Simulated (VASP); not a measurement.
# BRu16 (a cell with a defect) in VASP: single point with PBE

Aim: the single point of BRu16 (a cell with a defect) with PBE.

Everything below comes from runs of VASP 6.6.1. Logs are shortened: lines on timing, memory, paths and dates and some standing lists are left out, and cuts for length are marked.

## Step 1: The cell of the first run

The cell holds a defect, 17 atoms: a = 5.483 Å, b = 5.483 Å, c = 8.709 Å, α = 90.00°, β = 90.00°, γ = 120.00°.

## Step 2: Single point, PBE

File INCAR:

```
PREC     = Accurate       # precision mode
ENCUT    = 420            # plane-wave cutoff, eV
EDIFF    = 1E-6           # SCF threshold, eV
ISMEAR   = -1             # smearing method
SIGMA    = 0.5            # smearing width, eV
LREAL    = F              # projectors in reciprocal space
LASPH    = T              # aspherical terms in the spheres
NELM     = 120            # most SCF steps
ALGO     = Normal         # electronic algorithm
ISIF     = 2              # what is computed and relaxed
LWAVE    = F              # write WAVECAR
LCHARG   = F              # write CHGCAR
GGA      = PE             # functional
NBANDS   = 128            # bands
GGA_COMPAT= F
```

File KPOINTS:

```
regular mesh
0
Gamma
  4 4 2
```

File POSCAR:

```
BRu16
1.0
    5.4830553700      0.0000000600      0.0000000000
   -2.7415277300      4.7484652100      0.0000000000
    0.0000000000      0.0000000000      8.7086425000
Ru B
16 1
Direct
    0.1647857410      0.3339040974      0.1241612571
    0.3151455155      0.1303755958      0.3823332971
    0.1664722826      0.3347464749      0.6249468847
    0.3364540547      0.1729106024      0.8740921447
    0.1676783665      0.8353385388      0.1144444728
    0.3151770297      0.6878096051      0.3823218142
    0.1676986107      0.8353385388      0.6369936531
    0.3364763088      0.6665423121      0.8740888146
    0.6690916743      0.3339173585      0.1241678023
    0.8343395818      0.1686862838      0.3746454169
    0.6682553359      0.3347717398      0.6249319570
    0.8343436008      0.1687231378      0.8722384689
    0.6691212754      0.8382687424      0.1241354206
    0.8727926144      0.6879570141      0.3823564924
    0.6682849014      0.8365810392      0.6249670945
    0.8300821296      0.6665547309      0.8740869774
    0.5011601781      0.5019941949      0.3105996141
```

Potentials or basis: VASP PAW PBE potentials, release 64 (Ru_pv, B).

Command:

```
cat potpaw_PBE.64/Ru_pv/POTCAR potpaw_PBE.64/B/POTCAR > POTCAR
mpirun -np 1 vasp_std > vasp.out
```

OUTCAR:

```text
PREC = Accurate
   ENCUT = 420
   EDIFF = 1E-6
   ISMEAR = -1
   LREAL = F
   LASPH = T
   NELM = 120
   ISIF = 2
   GGA = PE

 ion  position               nearest neighbor table
   1  0.165  0.334  0.124-  17 2.28  10 2.69   8 2.69   4 2.69  12 2.70  13 2.72   9 2.72   5 2.74
                             5 2.74   9 2.77  13 2.77   6 2.81   2 2.81
   2  0.315  0.130  0.382-  17 1.87  14 2.43   6 2.43   7 2.62   3 2.70  11 2.70   5 2.72  10 2.75
                            10 2.75   1 2.81   9 2.81   6 3.06  14 3.06
   3  0.166  0.335  0.625-  12 2.67   8 2.68   4 2.68  10 2.69   2 2.70   6 2.70  15 2.73  11 2.73
                             7 2.74   7 2.74  11 2.75  15 2.75
   4  0.336  0.173  0.874-   7 2.61   5 2.64   3 2.68  11 2.68   9 2.69   1 2.69   8 2.71  16 2.71
                            12 2.74  12 2.74  16 2.78   8 2.78
   5  0.168  0.835  0.114-   4 2.64   8 2.64  16 2.64  14 2.72   6 2.72   2 2.72  13 2.74   1 2.74
                             9 2.74   9 2.74   1 2.74  13 2.74
   6  0.315  0.688  0.382-  17 1.87  14 2.43   2 2.43   7 2.62   3 2.70  15 2.70   5 2.72  10 2.75
                            10 2.75   1 2.81  13 2.81   2 3.06  14 3.06
   7  0.168  0.835  0.637-   8 2.61   4 2.61  16 2.61  14 2.62   2 2.62   6 2.62  15 2.74   3 2.74
                            11 2.74  11 2.74   3 2.74  15 2.74
   8  0.336  0.667  0.874-   7 2.61   5 2.64  15 2.68   3 2.68  13 2.69   1 2.69  16 2.71   4 2.71
                            12 2.74  12 2.74   4 2.78  16 2.78
   9  0.669  0.334  0.124-  17 2.28  10 2.69   4 2.69  16 2.69  12 2.70  13 2.72   1 2.72   5 2.74
                             5 2.74   1 2.77  13 2.77   2 2.81  14 2.81
  10  0.834  0.169  0.375-   1 2.69   9 2.69  13 2.69  11 2.69   3 2.69  15 2.69   2 2.75  14 2.75
                             6 2.75   6 2.75   2 2.75  14 2.75
  11  0.668  0.335  0.625-  12 2.67  16 2.68   4 2.68  10 2.69   2 2.70  14 2.70  15 2.73   3 2.73
                             7 2.74   7 2.74   3 2.75  15 2.75
  12  0.834  0.169  0.872-  15 2.67   3 2.67  11 2.67  13 2.70   1 2.70   9 2.70  16 2.74   8 2.74
                             4 2.74   4 2.74   8 2.74  16 2.74
  13  0.669  0.838  0.124-  17 2.28  10 2.69   8 2.69  16 2.69  12 2.70   1 2.72   9 2.72   5 2.74
                             5 2.74   9 2.77   1 2.77   6 2.81  14 2.81
  14  0.873  0.688  0.382-  17 1.87   2 2.43   6 2.43   7 2.62  11 2.70  15 2.70   5 2.72  10 2.75
                            10 2.75   9 2.81  13 2.81   6 3.06   2 3.06
  15  0.668  0.837  0.625-  12 2.67   8 2.68  16 2.68  10 2.69  14 2.70   6 2.70   3 2.73  11 2.73
                             7 2.74   7 2.74  11 2.75   3 2.75
  16  0.830  0.667  0.874-   7 2.61   5 2.64  15 2.68  11 2.68  13 2.69   9 2.69   8 2.71   4 2.71
                            12 2.74  12 2.74   4 2.78   8 2.78
  17  0.501  0.502  0.311-   2 1.87  14 1.87   6 1.87   9 2.28  13 2.28   1 2.28

  LATTYP: Found a hexagonal cell.
 ALAT       =     5.4830553700
 C/A-ratio  =     1.5882827935

  Lattice vectors:

 A1 = (   5.4830553700,   0.0000000600,   0.0000000000)
 A2 = (  -2.7415277300,   4.7484652100,   0.0000000000)
 A3 = (   0.0000000000,   0.0000000000,   8.7086425000)
[... 167 lines left out ...]
   ISMEAR =    -1;   SIGMA  =   0.50  broadening in eV -4-tet -1-fermi 0-gaus
   EFERMI_NEDOS =   21; number of points for ismear=-14 and -15
   IALGO  =     38    algorithm
   IMIX   =      4    mixing-type and parameters
     AMIX     =   0.40;   BMIX     =  1.00
     AMIX_MAG =   1.60;   BMIX_MAG =  1.00
  volume/ion in A,a.u.               =      13.34        90.01
  Fermi-wavevector in a.u.,A,eV,Ry     =   1.637726  3.094854 36.492833  2.682148
  Thomas-Fermi vector in A             =   2.728818
   LORBIT       =      0    0 simple, 1 ext, 2 COOP (PROOUT), +10 PAW based schemes
   GGA     = PE    functional components
   LHFCALC =     F    Hartree Fock is set to
   AEXX    =    0.0000 exact exchange contribution
   IVDW    =     0    specifies the selected vdW correction
   LEPSILON=     F    determine dielectric tensor
   LRPA    =     F    only Hartree local field effects (RPA)
 non-spin polarized calculation
  energy-cutoff  :      420.00
  volume of cell :      226.74
 maximum number of plane-waves:      4450
 NGX is ok and might be reduce to    40
   NGX = 19   NGY = 19   NGZ = 29

 number of electron     227.0000050 magnetization

 Free energy of the ion-electron system (eV)
  ---------------------------------------------------
  ext. energy  EPLUGINS =         0.00000000
  ---------------------------------------------------
  free energy    TOTEN  =      -158.74306741 eV

  energy without entropy =     -145.42496071  energy(sigma->0) =     -152.08401406

 E-fermi :  12.5129     XC(G=0): -13.9601

 val. band max:       12.4836732933   @ k =   0.5000   0.0000   0.5000
 cond. band min:      12.5162608368   @ k =   0.5000   0.5000   0.0000
 fundamental gap:      0.0325875435
 Fermi energy:        12.5128599653

 k-point     1 :       0.0000    0.0000    0.0000
  band No.  band energies     occupation
      1     -31.4390      2.00000
      2     -31.0346      2.00000
      3     -30.9771      2.00000
      4     -30.9765      2.00000
      5     -30.9314      2.00000
      6     -30.9195      2.00000
[... 2549 lines left out ...]
    124      13.3160      0.33424
    125      13.3484      0.31655
 [bands above 125 left out]

------------------------ aborting loop because EDIFF is reached ----------------------------------------

  FORCE on cell =-STRESS in cart. coord.  units (eV):
  Direction    XX          YY          ZZ          XY          YZ          ZX
  --------------------------------------------------------------------------------------
  -------------------------------------------------------------------------------------
  Total       20.3214075     20.3372627      9.2480213      0.0234666     -0.0039428      0.0051877
  in kB      143.5945677    143.7066027     65.3481121      0.1658191     -0.0278604      0.0366570
  external PRESSURE =     117.5497608 kB  Pullay stress =       0.0000000 kB

 VOLUME and BASIS-vectors are now :
 -----------------------------------------------------------------------------
  energy-cutoff  :      420.00
  volume of cell :      226.74
      direct lattice vectors                 reciprocal lattice vectors
     5.483055370  0.000000060  0.000000000     0.182380065  0.105297182  0.000000000
    -2.741527730  4.748465210  0.000000000    -0.000000002  0.210594360  0.000000000
     0.000000000  0.000000000  8.708642500     0.000000000  0.000000000  0.114828459

 POSITION                                       TOTAL-FORCE (eV/Angst)
 -----------------------------------------------------------------------------------
     -0.01188      1.58553      1.08128        -0.081785     -0.046928      0.098764
      1.37053      0.61908      3.32960         0.005116      0.176845      0.706280
     -0.00494      1.58953      5.44244        -0.018540     -0.010249      0.223781
      1.37076      0.82106      7.61216        -0.000528     -0.013347      0.128654
     -1.37071      3.96658      0.99666        -0.000513      0.000180      0.238761
     -0.15752      3.26604      3.32950         0.164575     -0.090248      0.701774
[... 9 lines left out ...]
      2.72401      3.16511      7.61211         0.013700      0.007751      0.129325
      1.37166      2.38370      2.70490        -0.008364      0.008647     -4.084358
 -----------------------------------------------------------------------------------
    total drift:                                0.000043      0.000049      0.001107

  FREE ENERGIE OF THE ION-ELECTRON SYSTEM (eV)
  ---------------------------------------------------
  free  energy   TOTEN  =      -158.7430674058 eV

  energy  without entropy=     -145.4249607148  energy(sigma->0) =     -152.08401406
```

It took 56 min on 1 thread of Intel Xeon 8259CL, shared host; peak memory 0.46 GiB.

What came out:

| Quantity | Value |
| --- | --- |
| Free energy | -158.7431 eV |
| Pressure | 11.8 GPa |
| Largest force | 4.084 eV/Å |
| Band gap on the k mesh | zero (an odd number of electrons rules out a gap without spin polarisation) |

Forces in eV/Å, atoms in the order of the input:
```
Ru  -0.082 -0.047  0.099
Ru   0.005  0.177  0.706
Ru  -0.019 -0.010  0.224
Ru  -0.001 -0.013  0.129
Ru  -0.001  0.000  0.239
Ru   0.165 -0.090  0.702
Ru  -0.001  0.000  0.223
Ru  -0.013  0.007  0.129
Ru   0.084 -0.047  0.098
Ru  -0.001  0.000  0.162
Ru   0.020 -0.011  0.224
Ru   0.000 -0.001 -0.005
Ru   0.001  0.093  0.102
Ru  -0.164 -0.096  0.703
Ru   0.000  0.020  0.221
Ru   0.014  0.008  0.129
B   -0.008  0.009 -4.084
```

Caveat: the k points lie up to 0.36 Å⁻¹ apart, too coarse for converged energies and pressures of a metal; the highest band isn't always empty, so the run may have too few bands; so wide a smearing shifts energies and pressures.

The gap in the log of VASP goes by the Fermi energy; the results here count the filled bands.

A closer look at the VASP input:

There is a warning in the output of the VASP run above:

```
Your highest band is occupied at some k-points! Unless you are
performing a calculation for an insulator or semiconductor, without
unoccupied bands, you have included TOO FEW BANDS!! Please increase
the parameter NBANDS in file INCAR to ensure that the highest band
is unoccupied at all k-points. It is always recommended to include
a few unoccupied bands to accelerate the convergence of
molecular-dynamics runs (even for insulators or semiconductors),
since the presence of unoccupied bands improves wavefunction
prediction and helps to suppress 'band-crossings'.
```

With 128 bands the highest one wasn't always empty. A run without an empty band can't tell whether further states should be occupied, and if they should, its results are off.

So the calculation was run again with this line in the INCAR, all else as before:

```
NBANDS = 180
```

The warning no longer appears.

|  | first run | second run |
| --- | --- | --- |
| energy per atom, σ → 0 (eV) | -8.9461 | -8.9304 |
| pressure (GPa) | 11.75 | 12.62 |
| largest force on an atom (eV/Å) | 4.084 | 4.106 |

With the change the energy per atom rises by 0.0157 eV and the pressure rises by 0.87 GPa. As far as this setting goes, the second run's values are the better ones. The other settings and the input cell are as before, and weren't tested.

Both runs used VASP 6.6.1, the later one in a build with local bug fixes that don't change this comparison. The second took 19 min on one core of an Intel Xeon Platinum 8375C, on a shared host.
